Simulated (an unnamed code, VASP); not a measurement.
Two plane-wave programs on MgO

```
CELL_PARAMETERS angstrom
0.00000 2.13515 2.13515
2.13515 0.00000 2.13515
2.13515 2.13515 0.00000
ATOMIC_POSITIONS crystal
Mg 0.00000 0.00000 0.00000
O 0.50293 0.50293 0.49707
```

Change from the starting cell: all O atoms moved +0.013 Å, as atom 2 along Cartesian [0 0 1].

Alike in both runs: task single point; functional LDA; k mesh 10 × 10 × 10; occupations gaussian, width 0.05 eV; no spin polarisation.

|  | VASP | unnamed code |
| --- | --- | --- |
| version | VASP 6.6.1 | unnamed code |
| potentials or method | VASP PAW LDA potentials, release 64 (Mg_sv, O), cutoff 600 eV | scalar-relativistic, plane waves, PAW |
| valence electrons in the cell | 16 | 16 |

The unnamed code gave:

```
gap on the k mesh at the Fermi level (eV) : 4.27
least direct gap on the mesh (eV)         : 4.27
rms of the force components (eV/Å)        : 0.028
```

Q: What did VASP give for the same quantities?

A: gap on the k mesh at the Fermi level (eV): 4.29; least direct gap on the mesh (eV): 4.29; rms of the force components (eV/Å): 0.030.

LDA's correlation is that of Perdew and Zunger in VASP and of Perdew and Wang (1992) in the unnamed code. Atom by atom the forces differ by 0.001 eV/Å (rms over components).

Noted on VASP's run: the cutoff is short for stress, so the pressure is rough.

A second look at the settings:

There is a fault in the input of the VASP run above. ENCUT = 600 eV leaves little margin over the default cutoff (ENMAX) of the Mg_sv potential. An incomplete basis shows most in the stress, where it acts as a false pressure (Pulay stress), and so also in a relaxed cell. The usual choice for stresses is about 1.3 times the largest ENMAX.

So the calculation was run again with this line in the INCAR, and nothing else changed:

```
ENCUT = 650
```

|  | first run | second run |
| --- | --- | --- |
| pressure (GPa) | -11.44 | -11.78 |
| gap on the k mesh (eV) | 4.29 | 4.29 |
| largest force on an atom (eV/Å) | 0.052 | 0.052 |

With the change the pressure falls by 0.34 GPa. As far as this setting goes, the second run's values are the better ones. The other settings and the input cell are as before, and weren't tested.

Both runs used VASP 6.6.1, the later one in a build with local bug fixes that don't change this comparison.

Command line of the VASP run:

```sh
cat potpaw_LDA.64/Mg_sv/POTCAR potpaw_LDA.64/O/POTCAR > POTCAR
mpirun -np 1 vasp_std > vasp.out
```
